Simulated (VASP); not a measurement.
# Quasiparticle energies of Mg2Si in VASP, part 3 of 4

Aim: the quasiparticle gap of Mg2Si, and what it costs to get it. The cell is of the fluorite type, one of the forms listed for this formula. The start is a cell from a database of measured crystal structures.

VASP 6.6.1, plane waves and PAW; the level of theory is named at each step.

So far, gap on the k-mesh (eV): step 3 (empty bands, functional PBE) 0.201.

### 4. evGW0 (continued)

Level of this step: evGW0 on PBE; plane waves and PAW (Mg_GW, Si_GW) (VASP).

OUTCAR, selected parts (step 4):

```text
The static configuration has the point symmetry O_h .

 Found     16 irreducible k-points:

   k-points           NKPTS =     16   k-points in BZ     NKDIM =    216   number of bands    NBANDS=    416

   NELECT =       8.0000    total number of electrons

 E-fermi :   3.5943

 QP shifts <psi_nk| G(iteration)W_0 |psi_nk>: iteration 1
 for sc-GW calculations column KS-energies equals QP-energies in previous step
 and V_xc(KS)=  KS-energies - (<T + V_ion + V_H > + <T+V_H+V_ion>^1  + <V_x>^1)
 k-point   1 :       0.0000    0.0000    0.0000
  band No.  KS-energies  QP-energies   sigma(KS)   V_xc(KS)     V^pw_x(r,r')   Z            occupation Imag(sigma)
      1      -5.6232      -5.9907      -9.9555      -9.3796     -15.3929       0.6382       2.0000       0.8638
      2       3.4936       2.9540     -10.7285      -9.9839     -10.9957       0.7248       2.0000      -0.1656
      3       3.4936       2.9540     -10.7285      -9.9839     -10.9957       0.7248       2.0000      -0.1656
      4       3.4936       2.9540     -10.7285      -9.9839     -10.9957       0.7248       2.0000      -0.1656
      5       5.3668       5.3525      -8.8460      -8.8265      -4.8873       0.7340       0.0000      -0.2062
      6       6.0607       6.0662      -8.3565      -8.3640      -4.4203       0.7253       0.0000      -0.1979
      7       6.0607       6.0662      -8.3565      -8.3640      -4.4203       0.7253       0.0000      -0.1979
      8       6.0607       6.0662      -8.3565      -8.3640      -4.4203       0.7253       0.0000      -0.1979
    ...

 k-point   2 :       0.1667    0.0000    0.0000
  band No.  KS-energies  QP-energies   sigma(KS)   V_xc(KS)     V^pw_x(r,r')   Z            occupation Imag(sigma)
      1      -5.3759      -5.7514     -10.0197      -9.4389     -15.3339       0.6465       2.0000       0.8096
      2       1.7887       1.2630     -10.0651      -9.3241     -11.0419       0.7094       2.0000      -0.1245
      3       3.2465       2.7080     -10.5828      -9.8400     -10.9366       0.7249       2.0000      -0.1597
      4       3.2465       2.7080     -10.5828      -9.8400     -10.9366       0.7249       2.0000      -0.1597
      5       5.4169       5.4371      -8.5339      -8.5614      -4.6952       0.7334       0.0000      -0.1929
      6       6.4641       6.4611      -8.5010      -8.4968      -4.3931       0.7205       0.0000      -0.2079
      7       6.4641       6.4611      -8.5010      -8.4968      -4.3931       0.7205       0.0000      -0.2079
      8       7.3115       7.2812      -9.1707      -9.1284      -4.6975       0.7164       0.0000      -0.2573
    ...

 k-point   3 :       0.3333    0.0000    0.0000
  band No.  KS-energies  QP-energies   sigma(KS)   V_xc(KS)     V^pw_x(r,r')   Z            occupation Imag(sigma)
      1      -4.7163      -5.1014     -10.2498      -9.6610     -15.2392       0.6539       2.0000       0.6693
      2      -0.2587      -0.7616      -9.5779      -8.8401     -11.8265       0.6817       2.0000      -0.0101
      3       2.9147       2.3665     -10.5110      -9.7511     -11.0399       0.7214       2.0000      -0.1565
      4       2.9147       2.3665     -10.5110      -9.7511     -11.0399       0.7214       2.0000      -0.1565
      5       4.9332       4.9787      -8.5673      -8.6290      -4.8913       0.7366       0.0000      -0.1863
      6       6.3088       6.2900      -8.1838      -8.1580      -4.0777       0.7277       0.0000      -0.1995
      7       6.3088       6.2900      -8.1838      -8.1580      -4.0777       0.7277       0.0000      -0.1995
      8       8.7042       8.5390      -7.7944      -7.5635      -2.7406       0.7158       0.0000      -0.3161
    ...

 QP shifts <psi_nk| G(iteration)W_0 |psi_nk>: iteration 2
 k-point   1 :       0.0000    0.0000    0.0000
  band No. old QP-enery  QP-energies   sigma(KS)   T+V_ion+V_H  V^pw_x(r,r')   Z            occupation Imag(sigma)
      1      -5.9907      -6.1316      -9.9669       3.7564     -15.3929       0.6412       2.0000       0.8383
      2       2.9540       2.8523     -10.6628      13.4776     -10.9957       0.7301       2.0000      -0.1656
      3       2.9540       2.8523     -10.6628      13.4776     -10.9957       0.7301       2.0000      -0.1656
      4       2.9540       2.8523     -10.6628      13.4776     -10.9957       0.7301       2.0000      -0.1656
      5       5.3525       5.3281      -8.8740      14.1933      -4.8873       0.7349       0.0000      -0.2077
      6       6.0662       6.0446      -8.3882      14.4247      -4.4203       0.7266       0.0000      -0.1997
      7       6.0662       6.0446      -8.3882      14.4247      -4.4203       0.7266       0.0000      -0.1997
      8       6.0662       6.0446      -8.3882      14.4247      -4.4203       0.7266       0.0000      -0.1997
    ...

 QP shifts <psi_nk| G(iteration)W_0 |psi_nk>: iteration 3
 k-point   1 :       0.0000    0.0000    0.0000
  band No. old QP-enery  QP-energies   sigma(KS)   T+V_ion+V_H  V^pw_x(r,r')   Z            occupation Imag(sigma)
      1      -6.1316      -6.1779      -9.9600       3.7564     -15.3929       0.6417       2.0000       0.8406
      2       2.8523       2.8305     -10.6552      13.4776     -10.9957       0.7289       2.0000      -0.1659
      3       2.8523       2.8305     -10.6552      13.4776     -10.9957       0.7289       2.0000      -0.1659
      4       2.8523       2.8305     -10.6552      13.4776     -10.9957       0.7289       2.0000      -0.1659
      5       5.3281       5.3187      -8.8780      14.1933      -4.8873       0.7353       0.0000      -0.2080
      6       6.0446       6.0358      -8.3923      14.4247      -4.4203       0.7271       0.0000      -0.2000
      7       6.0446       6.0358      -8.3923      14.4247      -4.4203       0.7271       0.0000      -0.2000
      8       6.0446       6.0358      -8.3923      14.4247      -4.4203       0.7271       0.0000      -0.2000
    ...

 QP shifts <psi_nk| G(iteration)W_0 |psi_nk>: iteration 4
 k-point   1 :       0.0000    0.0000    0.0000
  band No. old QP-enery  QP-energies   sigma(KS)   T+V_ion+V_H  V^pw_x(r,r')   Z            occupation Imag(sigma)
      1      -6.1779      -6.1920      -9.9562       3.7564     -15.3929       0.6412       2.0000       0.8431
      2       2.8305       2.8252     -10.6544      13.4776     -10.9957       0.7289       2.0000      -0.1660
      3       2.8305       2.8252     -10.6544      13.4776     -10.9957       0.7289       2.0000      -0.1660
      4       2.8305       2.8252     -10.6544      13.4776     -10.9957       0.7289       2.0000      -0.1660
      5       5.3187       5.3157      -8.8786      14.1933      -4.8873       0.7356       0.0000      -0.2080
      6       6.0358       6.0330      -8.3928      14.4247      -4.4203       0.7271       0.0000      -0.2001
      7       6.0358       6.0330      -8.3928      14.4247      -4.4203       0.7271       0.0000      -0.2001
      8       6.0358       6.0330      -8.3928      14.4247      -4.4203       0.7271       0.0000      -0.2001
    ...

[... 7 parts as in an earlier step ...]

[... 26 further parts left out ...]
```

This step gave:

- quasiparticle gap on the mesh: 0.6881 eV
- smallest direct quasiparticle gap on the mesh: 2.490 eV
- gap of the starting orbitals on the mesh: 0.2013 eV

QP gap by iteration, by row:

```
iteration  gap (eV)  direct gap (eV)
        1    0.6129            2.398
        2    0.6756            2.476
        3     0.686            2.488
        4    0.6881             2.49
```

GW takes the gap from 0.201 to 0.688 eV. The value holds for 416 bands, ENCUTGW = 200 eV and this mesh, and isn't shown to be converged in them. VASP warns that the automatic setting of its frequency mesh failed and advises more k points, so the value is in doubt.

### 5. Orbitals for another starting point

This step: PBE; plane waves and PAW (Mg_GW, Si_GW) (VASP 6.6.1).

A hybrid converges faster from good orbitals, so a cheap PBE run writes WAVECAR first.

The input, INCAR:

```
SYSTEM = Mg2Si
PREC = Accurate
ENCUT = 300
EDIFF = 1E-05
NELM = 100
ISMEAR = 0
SIGMA = 0.01
LREAL = .FALSE.
ALGO = Normal
GGA = PE
NBANDS = 10
LORBIT = 11
LWAVE = .TRUE.
LCHARG = .FALSE.
KPAR = 8
```

The input, POSCAR:

```
Mg2Si
1.0
    0.0000000000      3.1750000000      3.1750000000
    3.1750000000      0.0000000000      3.1750000000
    3.1750000000      3.1750000000      0.0000000000
Mg Si
2 1
Direct
    0.2500000000      0.2500000000      0.2500000000
    0.7500000000      0.7500000000      0.7500000000
    0.0000000000      0.0000000000      0.0000000000
```

The input, KPOINTS:

```
Automatic mesh
0
Gamma
6 6 6
0 0 0
```

PAW data sets: Mg_GW and Si_GW (PBE family, release 64).

Launch:

```sh
> mpirun -np 8 vasp_std
```

The program printed:

```text
[banner, memory and clock lines left out]
running    8 mpi-ranks, on    1 nodes
 distrk:  each k-point on    1 cores,    8 groups
 distr:  one band on    1 cores,    1 groups

 POSCAR found type information on POSCAR MgSi
 POSCAR found :  2 types and       3 ions
 [... a notice as in an earlier step ...]

 LDA part: xc-table for (Slater+PW92), standard interpolation
 POSCAR, INCAR and KPOINTS ok, starting setup
 FFT: planning ... GRIDC
 FFT: planning ... GRID_SOFT
 FFT: planning ... GRID
 WAVECAR not read
 entering main loop
       N       E                     dE             d eps       ncg     rms          rms(c)
[... 10 cycles as in an earlier step ...]
DAV:  11    -0.889325396564E+01    0.37759E-05   -0.27497E-05   414   0.250E-02
   1 F= -.88932540E+01 E0= -.88932540E+01  d E =-.397846E-26
 writing wavefunctions
```

Wall time 1.4 s (8 MPI ranks of AMD EPYC 9R45, shared host); peak memory 1 GiB; 7.6 s of CPU time.

From OUTCAR (step 5):

```text
   NELECT =       8.0000    total number of electrons

 E-fermi :   3.5648

 k-point     1 :       0.0000    0.0000    0.0000
  band No.  band energies     occupation
      1      -5.6236      2.00000
      2       3.4931      2.00000
      3       3.4931      2.00000
      4       3.4931      2.00000
      5       5.3663      0.00000
      6       6.0607      0.00000
      7       6.0607      0.00000
      8       6.0607      0.00000
      9       9.1412      0.00000
    ...

  Total        0.0810249      0.0810249      0.0810249      0.0000000     -0.0000000     -0.0000000
  in kB        2.0280003      2.0280003      2.0280003      0.0000000     -0.0000000     -0.0000000
  external PRESSURE =       2.0280003 kB  Pullay stress =       0.0000000 kB

 POSITION                                       TOTAL-FORCE (eV/Angst)
 -----------------------------------------------------------------------------------
      1.58750      1.58750      1.58750        -0.000000     -0.000000      0.000000
      4.76250      4.76250      4.76250         0.000000      0.000000     -0.000000
      0.00000      0.00000      0.00000        -0.000000     -0.000000     -0.000000
 -----------------------------------------------------------------------------------
    total drift:                               -0.000000     -0.000000      0.000000

  FREE ENERGIE OF THE ION-ELECTRON SYSTEM (eV)
  ---------------------------------------------------
  free  energy   TOTEN  =        -8.8932539656 eV

  energy  without entropy=       -8.8932539656  energy(sigma->0) =       -8.89325397

[... 9 parts as in an earlier step ...]

[... 8 further parts left out ...]
```

This step gave:

| Item | Value |
| --- | --- |
| Fermi energy | 3.565 eV |
| pressure | 0.2028 GPa |
| gap on the k-mesh | 0.2018 eV |

The run ends at a pressure of 0.20 GPa.

### 6. Another starting point

This step: HSE06; plane waves and PAW (Mg_GW, Si_GW) (VASP 6.6.1).

To see how much the result owes to its start, the ground state is made again with HSE06. A small SIGMA keeps every occupation at zero or full.

The input, INCAR:

```
SYSTEM = Mg2Si
PREC = Accurate
ENCUT = 300
EDIFF = 1E-08
NELM = 100
ISMEAR = 0
SIGMA = 0.01
LREAL = .FALSE.
ALGO = Normal
LHFCALC = .TRUE.
AEXX = 0.25
GGA = PE
HFSCREEN = 0.2
LASPH = .TRUE.
NBANDS = 10
PRECFOCK = Fast
LORBIT = 11
LWAVE = .TRUE.
LCHARG = .FALSE.
KPAR = 8
```

POSCAR is that of step 5.

KPOINTS is that of step 5.

The WAVECAR or CHGCAR of an earlier step is read.

Launch:

```sh
> mpirun -np 8 vasp_std
```

The program printed:

```text
[banner, memory and clock lines left out]
running    8 mpi-ranks, on    1 nodes
 distrk:  each k-point on    1 cores,    8 groups
 distr:  one band on    1 cores,    1 groups

 POSCAR found type information on POSCAR MgSi
 POSCAR found :  2 types and       3 ions
 [... a notice as in an earlier step ...]

 LDA part: xc-table for (Slater+PW92), standard interpolation
 found WAVECAR, reading the header
 POSCAR, INCAR and KPOINTS ok, starting setup
 FFT: planning ... GRIDC
 FFT: planning ... GRID_SOFT
 FFT: planning ... GRID
 reading WAVECAR
 the WAVECAR file was read successfully
 initial charge from wavefunction
 entering main loop
       N       E                     dE             d eps       ncg     rms          rms(c)
DAV:   1    -0.987473439694E+01   -0.98747E+01   -0.24512E-01   372   0.439E+00    0.137E-01
DAV:   2    -0.987632609213E+01   -0.15917E-02   -0.45787E-03   382   0.451E-01    0.993E-02
DAV:   3    -0.987598185042E+01    0.34424E-03   -0.33375E-04   448   0.110E-01    0.595E-02
DAV:   4    -0.987586378572E+01    0.11806E-03   -0.91106E-05   464   0.493E-02    0.355E-02
DAV:   5    -0.987582336806E+01    0.40418E-04   -0.20587E-05   490   0.261E-02    0.215E-02
DAV:   6    -0.987580825749E+01    0.15111E-04   -0.44189E-06   502   0.146E-02    0.131E-02
DAV:   7    -0.987580223792E+01    0.60196E-05   -0.15100E-06   498   0.921E-03    0.799E-03
DAV:   8    -0.987579998629E+01    0.22516E-05   -0.58308E-07   504   0.570E-03    0.485E-03
DAV:   9    -0.987579912557E+01    0.86072E-06   -0.21049E-07   500   0.335E-03    0.296E-03
DAV:  10    -0.987579876629E+01    0.35929E-06   -0.77921E-08   498   0.202E-03    0.181E-03
DAV:  11    -0.987579865418E+01    0.11210E-06   -0.29042E-08   388   0.122E-03    0.111E-03
DAV:  12    -0.987579866148E+01   -0.72999E-08   -0.89119E-09   234   0.762E-04
   1 F= -.98757987E+01 E0= -.98757987E+01  d E =-.954357E-23
 writing wavefunctions
```

The job ended after 33 s (8 MPI ranks; peak memory 1.8 GiB).

From OUTCAR (step 6):

```text
   k-points           NKPTS =     16   k-points in BZ     NKDIM =    216   number of bands    NBANDS=     10

   NELECT =       8.0000    total number of electrons

  exchange ACFDT corr.  =         0.00000000  see jH, gK, PRB 81, 115126

 E-fermi :   3.2984

 k-point     1 :       0.0000    0.0000    0.0000
  band No.  band energies     occupation
      1      -7.0199      2.00000
      2       3.2324      2.00000
      3       3.2324      2.00000
      4       3.2324      2.00000
      5       5.7223      0.00000
      6       6.3765      0.00000
      7       6.3765      0.00000
      8       6.3765      0.00000
      9       9.6617      0.00000
    ...

 POSITION                                       TOTAL-FORCE (eV/Angst)
 -----------------------------------------------------------------------------------
      1.58750      1.58750      1.58750        -0.000000     -0.000000     -0.000000
      4.76250      4.76250      4.76250         0.000000      0.000000      0.000000
      0.00000      0.00000      0.00000         0.000000     -0.000000      0.000000
 -----------------------------------------------------------------------------------
    total drift:                                0.000004      0.000005      0.000006

  FREE ENERGIE OF THE ION-ELECTRON SYSTEM (eV)
  ---------------------------------------------------
  free  energy   TOTEN  =        -9.8757986615 eV

  energy  without entropy=       -9.8757986615  energy(sigma->0) =       -9.87579866

[... 7 parts as in an earlier step ...]

[... 9 further parts left out ...]
```

The PAW data sets were made with PBE, which is usual practice but a small mismatch for other functionals.

This step gave:

```
free energy (TOTEN)            : -9.876 eV
Fermi energy                   : 3.298 eV
gap on the k-mesh              : 0.5812 eV
least direct gap on the k-mesh : 2.490 eV
```

### 7. Empty bands, functional HSE06

ALGO = Exact makes the empty bands from the converged ground state in one step. LOPTICS writes the k-derivatives of the orbitals (WAVEDER), which give the long-wavelength limit of the screening.

The input, INCAR:

```
SYSTEM = Mg2Si
PREC = Accurate
ENCUT = 300
ISMEAR = 0
SIGMA = 0.01
LREAL = .FALSE.
LHFCALC = .TRUE.
AEXX = 0.25
GGA = PE
HFSCREEN = 0.2
LASPH = .TRUE.
NBANDS = 416
PRECFOCK = Fast
ALGO = Exact
NELM = 1
LWAVE = .TRUE.
LCHARG = .FALSE.
LOPTICS = .TRUE.
NEDOS = 1000
CSHIFT = 0.1
```

POSCAR is that of step 6.

KPOINTS is that of step 6.

The WAVECAR or CHGCAR of an earlier step is read.

Launch:

```sh
> mpirun -np 8 vasp_std
```

The program printed:

```text
[... set-up lines as in an earlier step ...]
 entering main loop
       N       E                     dE             d eps       ncg     rms          rms(c)
DIA:   1    -0.987579850552E+01   -0.98758E+01    0.00000E+00     0   0.000E+00
   1 F= -.98757985E+01 E0= -.98757985E+01  d E =-.102337E-24
 writing wavefunctions
 optical routines
 imaginary and real dielectric function
 recalculating local potential from charge density
 direction            1
 direction            2
 direction            3
```

Run time: 5 min. Hardware: 8 MPI ranks; peak memory 2.1 GiB.

OUTCAR, selected parts (step 7):

```text
 POSITION                                       TOTAL-FORCE (eV/Angst)
 -----------------------------------------------------------------------------------
      1.58750      1.58750      1.58750         0.000000      0.000000      0.000000
      4.76250      4.76250      4.76250        -0.000000     -0.000000     -0.000000
      0.00000      0.00000      0.00000         0.000000      0.000000      0.000000
 -----------------------------------------------------------------------------------
    total drift:                               -0.000001     -0.000001     -0.000001

  FREE ENERGIE OF THE ION-ELECTRON SYSTEM (eV)
  ---------------------------------------------------
  free  energy   TOTEN  =        -9.8757985055 eV

  energy  without entropy=       -9.8757985055  energy(sigma->0) =       -9.87579851

[... 2 parts as in an earlier step ...]

[... 1 further part left out ...]
[key lines of the parts left out:]
E-fermi :   3.3018
```

### Rerun on a finer frequency grid

The log of the run of evGW0 on PBE for Mg2Si with 416 bands and a gap of 0.688 eV holds a warning that should have been acted on:

```text
 -----------------------------------------------------------------------------
|                                                                             |
|           W    W    AA    RRRRR   N    N  II  N    N   GGGG   !!!           |
|           W    W   A  A   R    R  NN   N  II  NN   N  G    G  !!!           |
|           W    W  A    A  R    R  N N  N  II  N N  N  G       !!!           |
|           W WW W  AAAAAA  RRRRR   N  N N  II  N  N N  G  GGG   !            |
|           WW  WW  A    A  R   R   N   NN  II  N   NN  G    G                |
|           W    W  A    A  R    R  N    N  II  N    N   GGGG   !!!           |
|                                                                             |
|     Automatic setting of frequency mesh for GW failed. Frequency mesh       |
|     properly not suitable for determining QP energies. Consider             |
|     increasing number of kpoints.                                           |
|                                                                             |
 -----------------------------------------------------------------------------
```

With NOMEGA = 48 and the range left to VASP, the grid reaches 221 eV, and near 10 eV its points lie 0.94 eV apart. Its first step, 0.21 eV, is too large beside a starting gap of 0.20 eV. The warning suggests more k points, but the grid itself can be refined on the same mesh. A coarse grid also brings a wide broadening, because the default CSHIFT goes as OMEGAMAX/NOMEGA, and that shifts the quasiparticle levels.

The rerun takes more frequencies, sets the end of the grid's dense part (OMEGAMAX), and fixes CSHIFT so that grid and broadening can be tested one at a time. After a fresh ground state and empty bands, the GW step runs with these changes:

```diff
-NOMEGA = 48
+NOMEGA = 384
+MAXMEM = 1400
+OMEGAMAX = 30
+CSHIFT = 0.2
```

MAXMEM only caps each rank's memory. The series that tests it:

| run | NOMEGA | OMEGAMAX (eV) | CSHIFT (eV) | spacing near 10 eV (eV) | grid warning | gap (eV) | wall time |
| --- | --- | --- | --- | --- | --- | --- | --- |
| first run | 48 | default | default | 0.94 | yes | 0.688 | 22 min |
| the same again | 48 | default | default | 0.94 | yes | 0.688 | 21 min |
| test | 192 | 30 | 0.4 | 0.12 | yes | 0.692 | 28 min |
| test | 192 | 30 | 0.2 | 0.12 | yes | 0.675 | 33 min |
| rerun | 384 | 30 | 0.2 | 0.07 | no | 0.675 | 49 min |

Doubling the grid from 192 to 384 points moves the gap by 1 meV, and the warning is gone. Halving the broadening from 0.4 to 0.2 eV moves it by 17 meV. So the frequency integration is now good to about 0.02 eV. Differences are taken before rounding. The first run was on 8 MPI ranks of AMD EPYC 9R45 (Zen 5), shared host. The new runs used another build of VASP 6.6.1, on 32 MPI ranks of AMD EPYC (Zen 4) in a virtual machine, shared host.

The gap goes from 0.688 to 0.675 eV. So the coarse grid happened to matter little here, which only the rerun could show. Convergence in the bands, the response cutoff and the k mesh is a separate matter, which this test doesn't settle.

(Continued in part 4 of 4.)

[Lines on the potential files, build, host, timing and source positions are cut from VASP's logs without a mark.]

[Logs are printed without paths, hosts, clocks, repeated set-up lines and the standing remarks that a program may print on its own settings, such as how far it seeks lower states.]

[Hosts, paths, dates, database ids (printed as entryN), source tags and the programs' standing remarks are cut or masked in the printed files.]

[Pressures printed for these runs are not shown converged in the cutoff: they can be off by several GPa and have the wrong sign.]

[In band tables of VASP the shares of atoms and orbitals are scaled to a sum of 1 inside the atoms' spheres.]
